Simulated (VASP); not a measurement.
Here is a VASP 6.6.1 calculation.

POSCAR

```
WS2
1.0
    3.1697138094      0.0000000000      0.0000000000
   -1.5848569047      2.7450526817      0.0000000000
    0.0000000000      0.0000000000     16.9263324982
W S
1 2
Direct
    0.3333333333      0.6666666667      0.0000000000
    0.6666666667      0.3333333333      0.9076850002
    0.6666666667      0.3333333333      0.0923149998
```

File INCAR.step1:

```
SYSTEM = WS2
  PREC = Accurate
  ENCUT = 500
  EDIFF = 1E-8
  ISMEAR = 0
  SIGMA = 0.01
  LREAL = .False.
  LASPH = .True.
  NELM = 100
  ALGO = Normal
  LWAVE = .True.
  LCHARG = .False.
  GGA = PE
```

The input INCAR.step2:

```
SYSTEM = WS2
  PREC = Accurate
  ENCUT = 500
  EDIFF = 1E-8
  ISMEAR = 0
  SIGMA = 0.01
  LREAL = .False.
  LASPH = .True.
  NELM = 1
  ALGO = Exact
  LWAVE = .True.
  LCHARG = .False.
  GGA = PE
  NBANDS = 452
  LOPTICS = .True.
  ISTART = 1
```

Contents of INCAR.step3:

```
SYSTEM = WS2
  PREC = Accurate
  ENCUT = 500
  EDIFF = 1E-8
  ISMEAR = 0
  SIGMA = 0.01
  LREAL = .False.
  LASPH = .True.
  ALGO = EVGW0
  LWAVE = .False.
  LCHARG = .False.
  GGA = PE
  NELMGW = 1
  NBANDS = 452
  ENCUTGW = 120.0
  NOMEGA = 48
  PRECFOCK = Fast
  ISTART = 1
  NBANDSGW = 21
```

The input KPOINTS:

```
Automatic mesh
0
Gamma
  6 6 2
  0 0 0
```

Potentials or basis: VASP PAW PBE potentials, release 64 (W_sv_GW, S_GW).

Launch:

```console
$ cat potpaw_PBE.64/W_sv_GW/POTCAR potpaw_PBE.64/S_GW/POTCAR > POTCAR
$ cp INCAR.step1 INCAR
$ mpirun -np 1 vasp_std > vasp.out
$ cp INCAR.step2 INCAR
$ mpirun -np 1 vasp_std > vasp.out
$ cp INCAR.step3 INCAR
$ mpirun -np 1 vasp_std > vasp.out
```

(1) What does it give for the quasiparticle gap?

(2) What does it give for the least direct quasiparticle gap?

(3) What does it give for the least direct gap of the starting levels on the mesh?

(4) Estimate the band gap of the starting levels on the mesh.

## Answers

(1) 3.13 eV.

(2) 3.13 eV.

(3) 1.85 eV.

(4) 1.85 eV.

Caveat: the k points lie up to 0.38 Å⁻¹ apart; screening cutoff and mesh are small and nothing is extrapolated, so the quasiparticle values aren't converged; spin-orbit coupling is left out, which moves the levels of the heavy elements.

Checking the settings:

The output of the VASP run above holds a warning:

```
Automatic setting of frequency mesh for GW failed. Frequency mesh
properly not suitable for determining QP energies. Consider
increasing number of kpoints.
```

The frequency grid, with NOMEGA = 48 and OMEGAMAX left to VASP, is too coarse for a Kohn–Sham gap of 1.85 eV. By default VASP stretches the grid to reach the deepest valence level, and W_sv_GW holds deep semicore states, so few points are left for the transitions near the gap. The warning speaks of k-points, but it appears when OMEGAMAX/NOMEGA is more than about half the Kohn–Sham gap, and a denser frequency grid ends it on the same k mesh.

The run was repeated with these lines in the INCAR, and nothing else changed:

```
NOMEGA = 96
OMEGAMAX = 30
```

The warning no longer appears. A third run, with NOMEGA = 192, tests whether that is enough.

|  | first run | second run | third run |
| --- | --- | --- | --- |
| quasiparticle gap (eV) | 3.13 | 2.88 | 2.86 |

The coarse grid made the gap 0.25 eV wider than the second run's. Refining further moves it by only 0.02 eV, so about 2.86 eV is the value to keep from these settings. The k mesh, the bands and the response cutoff are unchanged, so this says nothing about their convergence.

All runs used VASP 6.6.1, the later ones in a build with local bug fixes that don't change this comparison. The second took 82 min on one core of an Intel Xeon 6975P-C, on a shared host.
